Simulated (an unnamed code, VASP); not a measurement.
# SnO2 (P4_2/mnm) in two plane-wave programs, part 2 of 2

One calculation is typed for both programs; each brings its own data sets. How far apart do they land? The cell is taken from a series of runs on this material, whose earlier steps may have relaxed, scaled, displaced or heated it; both programs get it as it stands.

VASP 6.6.1 and the unnamed code.

So far. Step 2 (VASP: single point, HSE06): The run ends at a pressure of -2.16 GPa, with forces up to 0.014 eV/Å.

### 3. The unnamed code: single point, HSE06

Level of this step: the unnamed code beside VASP: Kohn-Sham DFT, plane waves, HSE06 (unnamed code).

The unnamed code runs on its PAW soft_1 files.

The same cell, functional and mesh now go to the unnamed code.

input.yaml

```yaml
crystal:
  lattice:
    - [4.76781182, 0.0, 0.0]
    - [0.0, 4.76781182, 0.0]
    - [0.0, 0.0, 3.21190266]
  atoms:
    - { symbol: Sn, position: [0.5, 0.5, 0.5] }
    - { symbol: Sn, position: [0.0, 0.0, 0.0] }
    - { symbol: O, position: [0.193728, 0.806272, 0.5] }
    - { symbol: O, position: [0.806272, 0.193728, 0.5] }
    - { symbol: O, position: [0.306272, 0.306272, 0.0] }
    - { symbol: O, position: [0.693728, 0.693728, 0.0] }
basis:
  ecutwfc: 420.0
  ecutrho_ratio: 4
  xc_grid: 2
  fft_grid_basis: typed
  precision: f64
kpoints:
  mp_grid: { grid: [2, 2, 3], shift: [0.25, 0.25, 0.25] }
  band_path: { path: [VBM, CBM], npoints: 1 }
hamiltonian:
  xc: hse06
  pseudopotentials:
    kind: paw
    paw: { folder: soft_1, O: "soft_1/O.paw", Sn: "soft_1/Sn.paw" }
scf:
  max_iter: 60
  occupations: { method: fixed }
output:
  forces: true
checkpoint:
  write: "../host.hybq.run"
  compress: false
  write_wavefunctions: true
  write_every: 100000
```

The run is started by

```bash
dft run input.yaml --threads 32 --pin off --max-ram 84787MiB --backend cuda --events-out ev --progress --plain --runs-dir out --max-vram 78GiB
```

Numbers of over 12 decimals in the logs are rounded to 6 here.

The program printed:

```text
Warning: kpoints.mp_grid.shift: disabling space-group detection — at a shift other than 0 and half a step a hybrid functional's run that is held to the crystal's symmetry can end above its lowest state, and by default nothing tells of it, so the full k-mesh is solved, and no spatial operation symmetrises the density, except that the density of a phonon batch's undisplaced supercell is averaged over the supercell's ow
exact exchange: scf.exx.singularity resolves to wigner_seitz, which cuts the screened interaction at the faces of the exchange supercell's Wigner-Seitz cell, so that each pair interacts once, at the shortest of its separations (the periodic images that this leaves out come, for a point-like exchange hole, to about 0.011 eV on a filled level). The cut falls within the interaction's reach, and what an exchange supercel
Engine: dft, aarch64-unknown-linux-gnu
Pseudopotentials: kind: paw
Pseudopotential: Sn, paw, valence charge 14, recommended cutoff 420 eV (normal), soft_1/Sn.paw
Pseudopotential: O, paw, valence charge 6, recommended cutoff 420 eV (normal), soft_1/O.paw
Functional definition: HSE06
  parameter a = 0.25
  parameter omega = 0.11/bohr
  exchange = pbe_x - a*pbe_x_sr(omega) + a*exact_x_sr(omega)
  correlation = pbe_c
davidson cushion auto → on  (no smearing: the cushion is to keep the highest requested band from converging to the state above it; pin scf.eigensolver.cushion to override)
[...]
Crystal: 6 atoms, lattice volume = 73.013 Å³
Basis set: ecut = 420 eV, 1435 PW (Γ), exchange–correlation on 64×64×48 points (8 copies of the dense FFT grid, shifted against one another)
Bands: 32, of which v1, the nominal top of the filled ones, is band 26 counted from 1 (25 counted from 0)
Symmetry: 1 space group operations
k-points: 12
Non-local potential: Sn, projectors of the file, l = 0: 2, l = 1: 2, l = 2: 2, l = 3: 1
Non-local potential: O, projectors of the file, l = 0: 2, l = 1: 2, l = 2: 1
PAW form: soft (Blöchl's): semilocal exchange-correlation on the pseudo side does not see the compensation charge
PAW frozen core: Sn, regenerated for the run's functional, and the local potential with it (the file was generated under x = pbe(κ = 0.804, μ = 0.219515), c = pbe(β = 0.066725))
PAW frozen core: O, regenerated for the run's functional, and the local potential with it (the file was generated under x = pbe(κ = 0.804, μ = 0.219515), c = pbe(β = 0.066725))
PAW one-centre angular grid: Sn, 590 points (default); XC on 64 Gauss nodes
PAW one-centre angular grid: O, 110 points (default); XC on 96 Gauss nodes
Initial density: superposition of atomic densities (chi_scale 0.1, normalization cell, long waves kept (reshape's long-wave potential 0.00 eV rms))
Initial wavefunctions: pseudopotential atomic-orbital guess
[...]
Functional: x = pbe(κ = 0.804, μ = 0.219515), c = pbe(β = 0.066725), warm-up for x = pbe(κ = 0.804, μ = 0.219515) + 0.25 (exact − pbe) at short range (hse, ω = 0.207870 Å⁻¹), c = pbe(β = 0.066725); HSE06 as pw.x's `hse` composes it (authors' and Libxc's form: `xc: wpbeh`)
SCF iter   1: F=—  HF=-14318.842732 eV  |Δ(HF+E_count)|=         —  Δρ=7.93e-2  dr2=3.57e0  Hψ=1187
preconditioner: auto → none  [insulator: Δε(μ)=2.652 eV  Ē_g=19.994 eV  n_scr=18 (ndim 8)  ℏωp=31.3 eV  f_vac=0.000]
SCF iter   2: F=—  HF=-14318.185185 eV  |Δ(HF+E_count)|=   6.58e-1  Δρ=4.21e-2  dr2=5.53e-1  Hψ=1028
[...]
SCF iter   6: F=-14318.125070 eV  HF=-14318.125116 eV  |Δ(HF+E_count)|=   2.63e-4  Δρ=3.25e-4  dr2=5.95e-5  Hψ=1004
SCF 1 stopped early in 6 iterations: F = -14318.125070 eV  dr2 = 5.95e-5
  greatest PAW one-centre occupation: 0.996 electrons in one spin orbital (limit 2), on the Sn atom at site 1 (counted from 0), in its partial waves of l = 2
[...]
Exchange kernel: α = 0.2500, screened, ω = 0.2079 Å⁻¹, Wigner–Seitz truncation, v(0) = 883.4884 eV·Å³, q-mesh 2×2×3, nearest image of the exchange supercell L = 9.54 Å, pair-density grid 24×24×15, without the augmentation charges, whose exchange is taken in its separable form by FFT convolution over the k-point mesh (sized by the pseudopotential files, 32×32×24 at the most), smooth part of the exact exchange by densi
Frozen-core exchange: fock
SCF iter   1: F=—  HF=-14325.693704 eV  |Δ(HF+E_count)|=         —  Δρ=9.59e-3  dr2=4.78e-2  Hψ=2089
preconditioner: auto → none  [insulator: Δε(μ)=4.033 eV  Ē_g=22.247 eV  n_scr=18 (ndim 8)  ℏωp=31.3 eV  f_vac=0.030]
SCF iter   2: F=—  HF=-14325.678009 eV  |Δ(HF+E_count)|=   1.57e-2  Δρ=2.58e-3  dr2=5.32e-3  Hψ=1464
[...]
SCF iter   6: F=-14325.701870 eV  HF=-14325.701870 eV  |Δ(HF+E_count)|=   5.56e-6  Δρ=6.15e-5  dr2=3.52e-6  Hψ=1075
SCF 2 stopped early in 6 iterations: F = -14325.701870 eV  dr2 = 3.52e-6
  Residual-converged pass: ⟨swp⟩=4.0  Hψ=1303  notcnv=0  max |occ|·‖R‖ = 6.1e-6 eV (tolerance 6.7e-6 eV)  dr2=3.55e-6  dr2_onsite=3.20e-7  max |Δocc| = 0.0e0
hybrid outer 1: dexx = +2.595e-2 eV, tail = 1.08e-4 eV
[...]
Exchange kernel: α = 0.2500, screened, ω = 0.2079 Å⁻¹, Wigner–Seitz truncation, v(0) = 883.4884 eV·Å³, q-mesh 2×2×3, nearest image of the exchange supercell L = 9.54 Å, pair-density grid 24×24×15, without the augmentation charges, whose exchange is taken in its separable form by FFT convolution over the k-point mesh (sized by the pseudopotential files, 32×32×24 at the most), smooth part of the exact exchange by densi
Frozen-core exchange: fock
SCF iter   1: F=—  HF=-14325.701011 eV  |Δ(HF+E_count)|=         —  Δρ=1.27e-4  dr2=1.10e-5  Hψ=921
[...]
SCF iter   2: F=—  HF=-14325.701010 eV  |Δ(HF+E_count)|=   8.30e-7  Δρ=2.97e-5  dr2=7.52e-7  Hψ=1194
SCF iter   3: F=—  HF=-14325.701012 eV  |Δ(HF+E_count)|=   2.04e-6  Δρ=1.99e-5  dr2=1.62e-7  Hψ=1350
SCF iter   4: F=—  HF=-14325.701012 eV  |Δ(HF+E_count)|=   1.77e-8  Δρ=7.59e-6  dr2=2.14e-8  Hψ=852
SCF iter   5: F=—  HF=-14325.701012 eV  |Δ(HF+E_count)|=   6.11e-8  Δρ=5.40e-6  dr2=1.73e-8  Hψ=1271
SCF iter   6: F=-14325.701012 eV  HF=-14325.701012 eV  |Δ(HF+E_count)|=   4.44e-9  Δρ=1.26e-6  dr2=7.21e-10  Hψ=980
SCF 3 converged in 6 iterations: F = -14325.701012 eV  dr2 = 7.21e-10
  Residual-converged pass: ⟨swp⟩=3.1  Hψ=1047  notcnv=0  max |occ|·‖R‖ = 7.1e-7 eV (tolerance 7.7e-7 eV)  dr2=7.32e-10  dr2_onsite=8.85e-11  max |Δocc| = 0.0e0
hybrid outer 2: dexx = +1.928e-6 eV, tail = 3.40e-8 eV, Δε = 4.16e-3 eV (about 9.97e-5 eV left of the loop's levels), ΔF = 1.79e-3 eV/Å (tail 5.94e-4)
[...]
NSCF: frozen V_eff on 216 k-points, pencils in batches of 32, up to order 144
[...]
NSCF: frozen V_eff on 216 k-points, pencils in batches of 32, up to order 144
[...]
NSCF: frozen V_eff on 216 k-points, pencils in batches of 32, up to order 144
[...]
NSCF: frozen V_eff on 216 k-points, pencils in batches of 32, up to order 144
[...]
NSCF: frozen V_eff on 144 k-points, pencils in batches of 32, up to order 144
[...]
NSCF: frozen V_eff on 66 k-points, pencils in batches of 32, up to order 144
[...]
NSCF: frozen V_eff on 26 k-points, pencils in batches of 32, up to order 144
[...]
NSCF: frozen V_eff on 26 k-points, pencils in batches of 32, up to order 144
[...]
NSCF: frozen V_eff on 26 k-points, pencils in batches of 32, up to order 144
[...]
NSCF: frozen V_eff on 26 k-points, pencils in batches of 32, up to order 144
[...]
NSCF: frozen V_eff on 12 k-points
[...]
NSCF: frozen V_eff on 26 k-points, pencils in batches of 32, up to order 144
[...]
NSCF: frozen V_eff on 12 k-points
[...]
NSCF: frozen V_eff on 2 k-points
hybrid SCF converged: 2 outer / 12 inner (+6 warm-up), last move |dexx| = 1.93e-6 eV, tail = 3.40e-8 eV
Stability not checked: this state was not tested for a lower state beside it, because the functional holds exact exchange (a hybrid, or Hartree-Fock), whose exchange loop this test does not read (fock_operator; see scf.lower_state_search)
Free energy (F): -14325.701012 eV
Frozen-core exchange: fock
Harris-Foulkes:  -14325.701012 eV  (|F-HF|=4.89e-10)
Internal energy: -14325.701012 eV  (E = F + TS)
E sigma→0 (E₀):  -14325.701012 eV
Fermi energy:    7.752698 eV
--- Per-component energies (eV) ---
  E_band       = -232.718372
  E_kinetic    = 1020.397475
  E_local      = -3193.300220  (includes V_loc(G=0)·N_el)
  E_nonlocal   = 490.405245
  E_hartree    = 1458.011426
  E_xc         = -429.552761
  E_vxc        = -418.098399  (∫ρ·V_xc dr)
  E_exx        = -152.045163  (= α·E_x^exact, valence–valence)
  E_paw        = -9363.672275  (= ΣΔE_a)
  E_vpaw       = -744.058646  (= ΣTr[D̂ρ^β])
  E_aug_tail   = 0.003896  (compensation charges beyond the density's cutoff)
  E_ewald      = -4156.359747
  E_core_change = 0.411113  (= ΣΔE_core)
  E_smearing   = -0.000000  (= −TS)
  E_closure    = -0.000001  (closes the sum)
  Σ components = -14325.701012   (vs F -14325.701012, Δ=0.00e0)
--- Forces (eV/Å), atoms counted from 1 ---
  atom   1  Sn    -0.00002181     0.00001973     0.00000875
  atom   2  Sn     0.00001324    -0.00002592    -0.00000120
  atom   3  O     -0.02928306     0.02929551     0.00000290
  atom   4  O      0.02928551    -0.02927715     0.00000749
  atom   5  O      0.02478744     0.02477844     0.00190398
  atom   6  O     -0.02478452    -0.02478724    -0.00192181
  max |Σ_I F_I| component: 3.36e-6 eV/Å
--- Band table (eV; the first three rows and the last of 12) ---
  k-point 0: bands = ["-14.4701", "-13.7310", "-13.5132", "-13.5045", "-13.3741", "-13.3419", "-13.2508", "-13.1796", "-13.1437", "-13.1409", "-12.1588", "-10.3828", "-10.3768", "-8.7178", "-0.0858", 
  k-point 1: bands = ["-14.3565", "-14.2316", "-13.8532", "-13.5408", "-13.2357", "-13.2338", "-13.2047", "-13.1868", "-13.1709", "-13.1494", "-11.1227", "-10.1902", "-9.0569", "-8.8711", "0.3031", "1
  k-point 2: bands = ["-14.2778", "-13.9431", "-13.9141", "-13.4701", "-13.3015", "-13.2871", "-13.2335", "-13.1900", "-13.1859", "-13.1772", "-11.8423", "-9.9145", "-9.6879", "-8.9463", "-0.0335", "2
  k-point 11: bands = ["-14.1594", "-14.0141", "-13.9222", "-13.7317", "-13.2820", "-13.2751", "-13.2090", "-13.1988", "-13.1877", "-13.1844", "-10.9213", "-10.3619", "-9.7576", "-9.3230", "0.9247", "
  guard bands above this table: 3 of the run's 32 bands. The solve was not asked for them (output.publish_guard_bands: true or output.eigenvalues: true publishes all)
```

It took 89 s on 1 × NVIDIA GB200 (shared by up to 2 runs) with 32 threads of Arm Neoverse V2, shared host; peak memory 1.3 GiB.

The column dr2 measures how far the density is from self-consistency, as an energy; F and HF (Harris–Foulkes) agree once it is small.

### 4. Differences

Known differences besides the potentials themselves: exact exchange at q = 0 is treated differently, which shows on coarse meshes; VASP keeps PBE cores, the unnamed code makes them for the functional; fixed occupations in the unnamed code, narrow Gaussian smearing in VASP; the cutoff is 420 eV in the unnamed code and 520 eV in VASP; VASP takes a coarser grid for exact exchange (PRECFOCK = Fast); VASP's log warns that its k mesh lacks the lattice's symmetry, so the two programs may sample other points. Total energies have different zeros and are not compared.

The two programs side by side:

```tsv
quantity	unnamed code	VASP	difference
gap on the k mesh (eV)	4.022	3.993	+0.029
```

The largest component of a force difference here is 19 meV/Å. A gap on the mesh is an upper bound, since the band edges may lie between its points.

### 5. Results

```json
{
 "difference in gap on the k mesh (single point, HSE06)": "0.029 eV",
 "r.m.s. force difference (single point, HSE06)": "11 meV/Å"
}
```

In words: The r.m.s. force difference is 11 meV/Å (single point, HSE06), at about the 12 meV/Å picked in this series as the mark of a large difference. Such differences can come from data sets, numerical settings and the points named under the comparisons, not from the functional's error against experiment.

### Correction: VASP summed other k points than those typed

The main run discussed here is shown in an earlier part, not in this one.

The log of VASP's single point of SnO2 at HSE06 has this warning:

```text
 -----------------------------------------------------------------------------
|                                                                             |
|           W    W    AA    RRRRR   N    N  II  N    N   GGGG   !!!           |
|           W    W   A  A   R    R  NN   N  II  NN   N  G    G  !!!           |
|           W    W  A    A  R    R  N N  N  II  N N  N  G       !!!           |
|           W WW W  AAAAAA  RRRRR   N  N N  II  N  N N  G  GGG   !            |
|           WW  WW  A    A  R   R   N   NN  II  N   NN  G    G                |
|           W    W  A    A  R    R  N    N  II  N    N   GGGG   !!!           |
|                                                                             |
|     Your generating k-point grid is not commensurate with the symmetry      |
|     of the lattice. This can cause slow convergence with respect to         |
|     k-points for HF-type calculations.                                      |
|     Suggested SOLUTIONS:                                                    |
|      ) If not already the case, use automatic k-point generation,           |
|      ) and/or shift your grid to Gamma (G) (e.g. required for               |
|        hexagonal, fcc, and fcc-orthorhombic lattices).                      |
|      ) and/or set KBLOWUP = .FALSE.                                         |
|                                                                             |
 -----------------------------------------------------------------------------
```

KPOINTS asks for a 2×2×3 mesh shifted by a quarter step, which is 12 points. The lattice's rotations don't map that mesh onto itself, and even with ISYM = 0 VASP adds its images, so it ran on 48 points. The two programs therefore didn't have the same mesh.

The rerun sets ISYM = -1, which keeps the points as typed. It starts from fresh semilocal orbitals, as the first run did. Changes to INCAR:

```diff
-ISYM = 0
+ISYM = -1
```

Before and after:

| run | k points | gap (eV) | pressure (GPa) | largest force (eV/Å) |
| --- | --- | --- | --- | --- |
| first run | 48 | 3.993 | -2.16 | 0.014 |
| rerun | 12 | 4.029 | -2.32 | 0.017 |

The warning on the mesh is gone from the rerun's log. The first run was on 1 × NVIDIA H100 80GB HBM3 (shared with other runs) with 1 MPI rank × 4 threads of AMD EPYC 7R13 (Zen 3), shared host. The rerun used another build of VASP 6.6.1, on 32 MPI ranks of AMD EPYC (Zen 3) in a virtual machine, shared host.

The gap goes from 3.993 to 4.029 eV (+0.9 %). The rerun's values are the ones to compare with the unnamed code's, although the first run had more k points.

Beside the unnamed code, whose run is unchanged (differences are the unnamed code less VASP):

| quantity | unnamed code | VASP, first | VASP, rerun | difference, first | difference, rerun |
| --- | --- | --- | --- | --- | --- |
| gap (eV) | 4.022 | 3.993 | 4.029 | +0.029 | -0.006 |

The rerun lies closer to the unnamed code, so VASP's set-up was at least part of the first difference there. The r.m.s. difference from the unnamed code's forces goes from 11 to 12 meV/Å.

[Lines on the potential files, build, host, timing and source positions are cut from VASP's logs without a mark.]

[Logs are printed without paths, hosts, clocks, repeated set-up lines and the standing remarks that a program may print on its own settings, such as how far it seeks lower states.]

[Hosts, paths, dates, database ids (printed as entryN), source tags and the programs' standing remarks are cut or masked in the printed files.]

[VASP runs that did not converge can be left out without a line of their own.]
